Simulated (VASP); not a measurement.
# Vibrations of CuI (Marshite): a test of the settings, part 2 of 2

How far do the zone-centre frequencies of CuI (Marshite) depend on the numerical settings? The starting structure is a measured crystal structure from the Crystallography Open Database.

VASP 6.6.1.

Results so far: reference T2 156.7 cm⁻¹.

The database entry behind the starting cell differs from later determinations by our own check (about 0.15 % long (mineral sample)), so it need not match the best structure at ambient conditions.

### Step 3. Modes with a 5×5×5 mesh

Level of this step: LDA; plane waves and PAW (I, Cu) (VASP).

Against step 2 the input has a 5×5×5 mesh.

Contents of INCAR:

```
SYSTEM = CuI
PREC = Accurate
ENCUT = 450
EDIFF = 1E-08
NELM = 100
ISMEAR = 0
SIGMA = 0.03
LREAL = .FALSE.
ALGO = Normal
GGA = CA
NBANDS = 15
LORBIT = 11
LWAVE = .FALSE.
LCHARG = .FALSE.
KPAR = 4
IBRION = 8
LEPSILON = .TRUE.
ISIF = 2
```

Contents of POSCAR:

```
CuI
1.0
    0.0000000000      2.9304679866      2.9304679866
    2.9304679866      0.0000000000      2.9304679866
    2.9304679866      2.9304679866      0.0000000000
I Cu
1 1
Direct
    0.0000000000      0.0000000000      0.0000000000
    0.7500000000      0.7500000000      0.7500000000
```

Contents of KPOINTS:

```
Automatic mesh
0
Gamma
5 5 5
0 0 0
```

PAW data sets: I and Cu (LDA family, release 64).

Launch:

```sh
$ mpirun -np 4 vasp_std
```

The program printed:

```text
[... set-up lines as in an earlier step ...]
 entering main loop
       N       E                     dE             d eps       ncg     rms          rms(c)
DAV:   1     0.932401311700E+02    0.93240E+02   -0.70401E+03   300   0.121E+03
DAV:   2    -0.102410787601E+01   -0.94264E+02   -0.87741E+02   314   0.241E+02
DAV:   3    -0.712699869119E+01   -0.61029E+01   -0.60024E+01   377   0.642E+01
DAV:   4    -0.730636840792E+01   -0.17937E+00   -0.17929E+00   370   0.106E+01
[...]
DAV:  15    -0.698323188103E+01    0.13646E-07   -0.70170E-07   471   0.998E-03    0.630E-03
DAV:  16    -0.698323183836E+01    0.42673E-07   -0.10614E-07   414   0.118E-02    0.171E-03
DAV:  17    -0.698323183530E+01    0.30564E-08   -0.16943E-08   213   0.196E-03
   1 F= -.69832318E+01 E0= -.69832318E+01  d E =-.735557E-24
 Linear response reoptimize wavefunctions to high precision
DAV:   1    -0.698323183488E+01    0.42405E-09   -0.89291E-09   375   0.245E-03
DAV:   2    -0.698323183497E+01   -0.95952E-10   -0.42541E-10   192   0.145E-04
 Linear response G [H, r] |phi>, progress :
  Direction:   1
[...]
RMM:  15    -0.780003064985E-01    0.13789E-08   -0.49591E-08  1532   0.494E-05    0.212E-06
 first order change of Fermi-energy   0.34067E-03
 force on displaced ion       1 direction 1 :  -3.779   0.000   0.000
 Born effective charge ion    1 direction 1 :  -1.377   0.000   0.000
 Linear response progress:
  Degree of freedom:   2/  2
       N       E                     dE             d eps       ncg     rms          rms(c)
RMM:   1    -0.246756453545E+00   -0.24676E+00   -0.12608E-01  1143   0.512E+00
RMM:   2    -0.246970260332E+00   -0.21381E-03   -0.88652E-03  1110   0.110E+00    0.831E-02
RMM:   3    -0.247331277417E+00   -0.36102E-03   -0.11059E-03  1259   0.268E-01    0.521E-02
RMM:   4    -0.247680979523E+00   -0.34970E-03   -0.10583E-04  1349   0.799E-02    0.571E-03
[...]
RMM:  12    -0.247655235224E+00   -0.11325E-06    0.10705E-08  1414   0.664E-05    0.144E-05
RMM:  13    -0.247655208270E+00    0.26954E-07    0.10394E-08  1377   0.587E-05    0.576E-06
RMM:  14    -0.247655209095E+00   -0.82510E-09    0.98285E-09  1363   0.521E-05    0.192E-06
 first order change of Fermi-energy  -0.47640E-04
 force on displaced ion       2 direction 1 :  -3.828   0.000   0.000
 Born effective charge ion    2 direction 1 :   1.102   0.000   0.000
 Born effective charges drift removed
 Linear response finished
```

Wall time 73 s (4 MPI ranks of AMD EPYC 7R43, shared host); peak memory 0.7 GiB.

Parts of OUTCAR (step 3):

```text
  Total        0.0276333      0.0276333      0.0276333     -0.0000000     -0.0000000      0.0000000
  in kB        0.8796360      0.8796360      0.8796360     -0.0000000     -0.0000000      0.0000000
  external PRESSURE =       0.8796360 kB  Pullay stress =       0.0000000 kB

 POSITION                                       TOTAL-FORCE (eV/Angst)
 -----------------------------------------------------------------------------------
      0.00000      0.00000      0.00000        -0.000000     -0.000000     -0.000000
      4.39570      4.39570      4.39570         0.000000      0.000000      0.000000
 -----------------------------------------------------------------------------------
    total drift:                               -0.000000     -0.000000     -0.000000

 MACROSCOPIC STATIC DIELECTRIC TENSOR (including local field effects in DFT)
 ------------------------------------------------------
           8.444062    -0.000000    -0.000000
           0.000000     8.444062    -0.000000
           0.000000    -0.000000     8.444062
 ------------------------------------------------------

 MACROSCOPIC STATIC DIELECTRIC TENSOR IONIC CONTRIBUTION
 ------------------------------------------------------
           1.455094    -0.000000     0.000000
          -0.000000     1.455094    -0.000000
           0.000000    -0.000000     1.455094
 ------------------------------------------------------

[... 1 part as in an earlier step ...]

[... 1 further part left out ...]
```

With a 5×5×5 mesh the mode is T2 156.5 cm⁻¹, -0.2 cm⁻¹ from the reference.

### Step 4. Modes with a cutoff of 300 eV

Against step 2 the input has ENCUT = 300.

Edit INCAR of step 3 so:

```diff
@@ -2,3 +2,3 @@
 PREC = Accurate
-ENCUT = 450
+ENCUT = 300
 EDIFF = 1E-08
```

POSCAR is that of step 3.

Contents of KPOINTS:

```
Automatic mesh
0
Gamma
10 10 10
0 0 0
```

Launch:

```sh
$ mpirun -np 4 vasp_std
```

The program printed:

```text
[... set-up lines as in an earlier step ...]
 entering main loop
       N       E                     dE             d eps       ncg     rms          rms(c)
DAV:   1     0.759129680518E+02    0.75913E+02   -0.54224E+03  1410   0.839E+02
DAV:   2    -0.335943625729E+01   -0.79272E+02   -0.72790E+02  1494   0.198E+02
DAV:   3    -0.722647567872E+01   -0.38670E+01   -0.38260E+01  1893   0.481E+01
DAV:   4    -0.732613500320E+01   -0.99659E-01   -0.99629E-01  1669   0.782E+00
[...]
DAV:  15    -0.699764316562E+01    0.21771E-06   -0.10088E-06  1952   0.300E-02    0.230E-03
DAV:  16    -0.699764319031E+01   -0.24692E-07   -0.16895E-07  2185   0.384E-03    0.160E-03
DAV:  17    -0.699764318545E+01    0.48631E-08   -0.90327E-09   929   0.353E-03
   1 F= -.69976432E+01 E0= -.69976432E+01  d E =-.618317E-21
 Linear response reoptimize wavefunctions to high precision
DAV:   1    -0.699764318469E+01    0.76352E-09   -0.87343E-09  2141   0.166E-03
DAV:   2    -0.699764318479E+01   -0.10641E-09   -0.82502E-10   915   0.181E-04
[...]
RMM:  18    -0.776736151201E-01    0.32602E-08   -0.11769E-07  3982   0.864E-05    0.148E-08
 first order change of Fermi-energy   0.27297E-03
 force on displaced ion       1 direction 1 :  -3.801   0.000   0.000
 Born effective charge ion    1 direction 1 :  -0.966   0.000   0.000
 Linear response progress:
  Degree of freedom:   2/  2
       N       E                     dE             d eps       ncg     rms          rms(c)
RMM:   1    -0.247607596802E+00   -0.24761E+00   -0.12975E-01  7278   0.473E+00
RMM:   2    -0.246973485968E+00    0.63411E-03   -0.75890E-03  7038   0.989E-01    0.894E-02
RMM:   3    -0.247269664770E+00   -0.29618E-03   -0.91754E-04  8097   0.226E-01    0.510E-02
RMM:   4    -0.247559044044E+00   -0.28938E-03   -0.85239E-05  8526   0.700E-02    0.518E-03
[...]
RMM:  13    -0.247574606832E+00   -0.47852E-07   -0.36912E-08  9126   0.146E-04    0.181E-05
RMM:  14    -0.247574621772E+00   -0.14940E-07   -0.37062E-08  9015   0.142E-04    0.383E-06
RMM:  15    -0.247574618220E+00    0.35519E-08   -0.36975E-08  7562   0.139E-04    0.995E-07
 first order change of Fermi-energy  -0.43259E-04
 force on displaced ion       2 direction 1 :  -3.816   0.000   0.000
 Born effective charge ion    2 direction 1 :   0.968   0.000   0.000
 Born effective charges drift removed
 Linear response finished
```

It took 2.7 min on 4 MPI ranks; peak memory 0.89 GiB; 11 min of CPU time.

From OUTCAR (step 4):

```text
  Total       -0.1486309     -0.1486309     -0.1486309     -0.0000000      0.0000000      0.0000000
  in kB       -4.7312795     -4.7312795     -4.7312795     -0.0000000      0.0000000      0.0000000
  external PRESSURE =      -4.7312795 kB  Pullay stress =       0.0000000 kB

 POSITION                                       TOTAL-FORCE (eV/Angst)
 -----------------------------------------------------------------------------------
      0.00000      0.00000      0.00000         0.000000     -0.000000      0.000000
      4.39570      4.39570      4.39570        -0.000000      0.000000     -0.000000
 -----------------------------------------------------------------------------------
    total drift:                               -0.000003     -0.000003     -0.000003

 MACROSCOPIC STATIC DIELECTRIC TENSOR (including local field effects in DFT)
 ------------------------------------------------------
           6.803899     0.000000     0.000000
           0.000000     6.803899     0.000000
          -0.000000    -0.000000     6.803899
 ------------------------------------------------------

 MACROSCOPIC STATIC DIELECTRIC TENSOR IONIC CONTRIBUTION
 ------------------------------------------------------
           0.883322     0.000000    -0.000000
           0.000000     0.883322    -0.000000
          -0.000000    -0.000000     0.883322
 ------------------------------------------------------

[... 1 part as in an earlier step ...]

[... 1 further part left out ...]
```

With a cutoff of 300 eV the mode is T2 156.4 cm⁻¹, -0.3 cm⁻¹ from the reference.

### Step 5. Modes with a 12×12×12 mesh

Against step 2 the input has a 12×12×12 mesh.

Edit INCAR of step 4 so:

```diff
@@ -2,3 +2,3 @@
 PREC = Accurate
-ENCUT = 300
+ENCUT = 450
 EDIFF = 1E-08
```

POSCAR is that of step 4.

Contents of KPOINTS:

```
Automatic mesh
0
Gamma
12 12 12
0 0 0
```

Launch:

```sh
$ mpirun -np 4 vasp_std
```

The program printed:

```text
[... set-up lines as in an earlier step ...]
 entering main loop
       N       E                     dE             d eps       ncg     rms          rms(c)
DAV:   1     0.891011418259E+02    0.89101E+02   -0.68939E+03  2160   0.116E+03
DAV:   2    -0.171312873020E+01   -0.90814E+02   -0.83495E+02  2244   0.231E+02
DAV:   3    -0.717385601509E+01   -0.54607E+01   -0.53814E+01  2909   0.611E+01
DAV:   4    -0.732239958467E+01   -0.14854E+00   -0.14849E+00  2473   0.960E+00
[...]
DAV:  15    -0.699624819555E+01    0.20982E-06   -0.10330E-06  3118   0.314E-02    0.154E-03
DAV:  16    -0.699624821480E+01   -0.19247E-07   -0.14180E-07  3282   0.400E-03    0.156E-03
DAV:  17    -0.699624820746E+01    0.73389E-08   -0.10892E-08  1518   0.405E-03
   1 F= -.69962482E+01 E0= -.69962482E+01  d E =-.189970E-12
 Linear response reoptimize wavefunctions to high precision
DAV:   1    -0.699624820718E+01    0.28035E-09   -0.79419E-09  3203   0.146E-03
DAV:   2    -0.699624820725E+01   -0.72532E-10   -0.58826E-10  1444   0.164E-04
 Linear response G [H, r] |phi>, progress :
  Direction:   1
[...]
RMM:  17    -0.779219983554E-01   -0.96329E-08   -0.69976E-08  7239   0.423E-05    0.802E-08
 first order change of Fermi-energy   0.13740E-03
 force on displaced ion       1 direction 1 :  -3.792  -0.000  -0.000
 Born effective charge ion    1 direction 1 :  -0.958   0.000   0.000
 Linear response progress:
  Degree of freedom:   2/  2
       N       E                     dE             d eps       ncg     rms          rms(c)
RMM:   1    -0.246916765630E+00   -0.24692E+00   -0.12768E-01 11916   0.512E+00
RMM:   2    -0.246962307443E+00   -0.45542E-04   -0.83313E-03 11615   0.108E+00    0.868E-02
RMM:   3    -0.247314066301E+00   -0.35176E-03   -0.10726E-03 13217   0.261E-01    0.517E-02
RMM:   4    -0.247638247875E+00   -0.32418E-03   -0.10063E-04 13968   0.791E-02    0.499E-03
[...]
RMM:  13    -0.247630191984E+00    0.20390E-07    0.36082E-10 14895   0.529E-05    0.720E-06
RMM:  14    -0.247630202626E+00   -0.10642E-07    0.58409E-10 13142   0.487E-05    0.212E-06
RMM:  15    -0.247630197535E+00    0.50907E-08    0.51275E-10 10148   0.476E-05    0.971E-07
 first order change of Fermi-energy   0.90228E-04
 force on displaced ion       2 direction 1 :  -3.840  -0.000  -0.000
 Born effective charge ion    2 direction 1 :   0.956   0.000   0.000
 Born effective charges drift removed
 Linear response finished
```

Run time: 8.5 min. Hardware: 4 MPI ranks; peak memory 1.9 GiB; 34 min of CPU time.

Parts of OUTCAR (step 5):

```text
  Total       -0.0046534     -0.0046534     -0.0046534     -0.0000000     -0.0000000      0.0000000
  in kB       -0.1481288     -0.1481288     -0.1481288     -0.0000000     -0.0000000      0.0000000
  external PRESSURE =      -0.1481288 kB  Pullay stress =       0.0000000 kB

 POSITION                                       TOTAL-FORCE (eV/Angst)
 -----------------------------------------------------------------------------------
      0.00000      0.00000      0.00000        -0.000000     -0.000000      0.000000
      4.39570      4.39570      4.39570         0.000000      0.000000     -0.000000
 -----------------------------------------------------------------------------------
    total drift:                               -0.000000     -0.000000     -0.000000

 MACROSCOPIC STATIC DIELECTRIC TENSOR (including local field effects in DFT)
 ------------------------------------------------------
           6.748663     0.000000    -0.000000
           0.000000     6.748663    -0.000000
           0.000000     0.000000     6.748663
 ------------------------------------------------------

 MACROSCOPIC STATIC DIELECTRIC TENSOR IONIC CONTRIBUTION
 ------------------------------------------------------
           0.863030     0.000000     0.000000
           0.000000     0.863030    -0.000000
           0.000000    -0.000000     0.863030
 ------------------------------------------------------

[... 1 part as in an earlier step ...]

[... 1 further part left out ...]
```

With a 12×12×12 mesh the mode is T2 156.7 cm⁻¹, as with the reference.

### Step 6. Modes with finite displacements

Against step 2 the input has IBRION = 6, NFREE = 2, POTIM = 0.015 and no LEPSILON (also changed: NSW).

Edit INCAR of step 5 so:

```diff
@@ -15,4 +15,6 @@
 KPAR = 4
-IBRION = 8
-LEPSILON = .TRUE.
+IBRION = 6
+NFREE = 2
+POTIM = 0.015
+NSW = 1
 ISIF = 2
```

POSCAR is that of step 5.

Contents of KPOINTS:

```
Automatic mesh
0
Gamma
10 10 10
0 0 0
```

Launch:

```sh
$ mpirun -np 4 vasp_std
```

The program printed:

```text
[... set-up lines as in an earlier step ...]
 entering main loop
       N       E                     dE             d eps       ncg     rms          rms(c)
[... 18 cycles as in an earlier step ...]
   1 F= -.69962417E+01 E0= -.69962417E+01  d E =-.799759E-21
[...]
2 F= -.69958154E+01 E0= -.69958154E+01  d E =-.745041E-21
[...]
3 F= -.69958154E+01 E0= -.69958154E+01  d E =-.758362E-21
[...]
4 F= -.69958160E+01 E0= -.69958160E+01  d E =-.765687E-21
[...]
5 F= -.69958160E+01 E0= -.69958160E+01  d E =-.764365E-21
 Finite differences progress:
  Degree of freedom:   2/  2
  Displacement:        2/  2
  Total:               4/  4
```

Elapsed: 1.9 min, on 4 MPI ranks; peak memory 1 GiB.

Parts of OUTCAR (step 6):

```text
  Total       -0.0033605     -0.0019734     -0.0019734      0.0000000     -0.0783590      0.0000000
  in kB       -0.1069717     -0.0628196     -0.0628196      0.0000000     -2.4943560      0.0000000
  external PRESSURE =      -0.0775370 kB  Pullay stress =       0.0000000 kB

 POSITION                                       TOTAL-FORCE (eV/Angst)
 -----------------------------------------------------------------------------------
      0.00000      0.00000      0.00000        -0.056627      0.000000      0.000000
      4.38070      4.39570      4.39570         0.056627      0.000000      0.000000
 -----------------------------------------------------------------------------------
    total drift:                               -0.000649     -0.000002     -0.000002

  FREE ENERGIE OF THE ION-ELECTRON SYSTEM (eV)
  ---------------------------------------------------
  free  energy   TOTEN  =        -6.9958159800 eV

  energy  without entropy=       -6.9958159800  energy(sigma->0) =       -6.99581598

[... 2 parts as in an earlier step ...]

[... 1 further part left out ...]
[key lines of the parts left out:]
E-fermi :   5.5385
```

The last energy, forces and stress in OUTCAR belong to the last displaced cell, not to that of POSCAR.

With finite displacements the mode is T2 155.8 cm⁻¹, -0.9 cm⁻¹ from the reference.

### Step 7. The runs compared

```csv
run,T2,method,core minutes
reference,156.7,perturbation theory,17.0
a 5×5×5 mesh,156.5,perturbation theory,4.87
a cutoff of 300 eV,156.4,perturbation theory,10.9
a 12×12×12 mesh,156.7,perturbation theory,33.8
finite displacements,155.8,finite displacements,7.8
```

Modes are in cm⁻¹, degenerate ones as one, matched between runs by symmetry and order. A number in brackets counts the listed modes of one symmetry from the lowest. The symmetry labels come from an automatic analysis and can be wrong where levels nearly coincide. Core minutes are wall time times ranks of the run shown, on a shared host.

### Step 8. What came out

* T2, reference: 156.7 cm⁻¹
* T2, a 5×5×5 mesh: 156.5 cm⁻¹
* T2, a cutoff of 300 eV: 156.4 cm⁻¹
* T2, a 12×12×12 mesh: 156.7 cm⁻¹
* T2, finite displacements: 155.8 cm⁻¹

**Reading.** The largest change comes with finite displacements: -0.9 cm⁻¹ in T2. On finer settings the modes change by less than 0.1 cm⁻¹ with a 12×12×12 mesh. Other changes move the modes by more: -0.3 cm⁻¹ in T2 with a cutoff of 300 eV and -0.9 cm⁻¹ in T2 with finite displacements. The dielectric constants and Born charges in the logs aren't compared here; at a small gap they can be far off, and in a run without a gap they mean nothing. The frequencies are harmonic, and the splitting of polar modes by their long-range field is left out. Further runs on this material are not shown.

### A fault in the set-up: too coarse a k mesh for the dielectric tensor

The dielectric tensor of the phonon run in step 3 comes from a 5×5×5 mesh. It converges far more slowly with the k mesh than the energy does, because the transitions with the least energy weigh most and often lie in a small part of the zone. VASP doesn't warn of that, so only denser meshes can show it.

The rerun has a denser mesh (without the modes, to save time). It turns LASPH on too, which matters little in the LDA. Changes to INCAR:

```diff
-IBRION = 8
+LASPH = .TRUE.
```

KPOINTS:

```
Automatic mesh
0
Gamma
20 20 20
0 0 0
```

VASP rounds the bands to 16 for these ranks. Before and after:

| run | k mesh | ε∞ xx | wall time |
| --- | --- | --- | --- |
| first run | 5×5×5 | 8.444 | 73 s |
| the same again | 5×5×5 | 8.444 | 23 s |
| test | 8×8×8 | 6.972 | 42 s |
| test | 10×10×10 | 6.802 | 58 s |
| test | 15×15×15 | 6.726 | 2.6 min |
| rerun | 20×20×20 | 6.720 | 5.6 min |

The last two rows agree within 0.007 in ε∞, so these results are converged in this setting to about that. The first run was on 4 MPI ranks of AMD EPYC 7R43 (Zen 3), shared host. The new runs used another build of VASP 6.6.1, on 16 MPI ranks of AMD EPYC (Zen 3) in a virtual machine, shared host.

The same test was made on these other runs of the study:

| run | quantity | first | rerun | wall time, on various hosts |
| --- | --- | --- | --- | --- |
| LDA phonon run, 10×10×10 mesh (step 4), rerun on 20×20×20, with LASPH turned on too | ε∞ xx | 6.804 | 6.721 | 2.7 min (4 ranks) → 3.2 min (8 ranks) |
| LDA phonon run, 12×12×12 mesh (step 5), rerun on 24×24×24, with LASPH turned on too | ε∞ xx | 6.749 | 6.719 | 8.5 min (4 ranks) → 6.6 min (16 ranks) |

ε∞ xx goes from 8.444 to 6.720 (-20.4 %). The new values replace the first ones. Whatever else rests on the first run is still printed as it gave it, and may be off too.

[Lines on the potential files, build, host, timing and source positions are cut from VASP's logs without a mark.]

[Logs are printed without paths, hosts, clocks, repeated set-up lines and the standing remarks that a program may print on its own settings, such as how far it seeks lower states.]

[Hosts, paths, dates, database ids (printed as entryN), source tags and the programs' standing remarks are cut or masked in the printed files.]
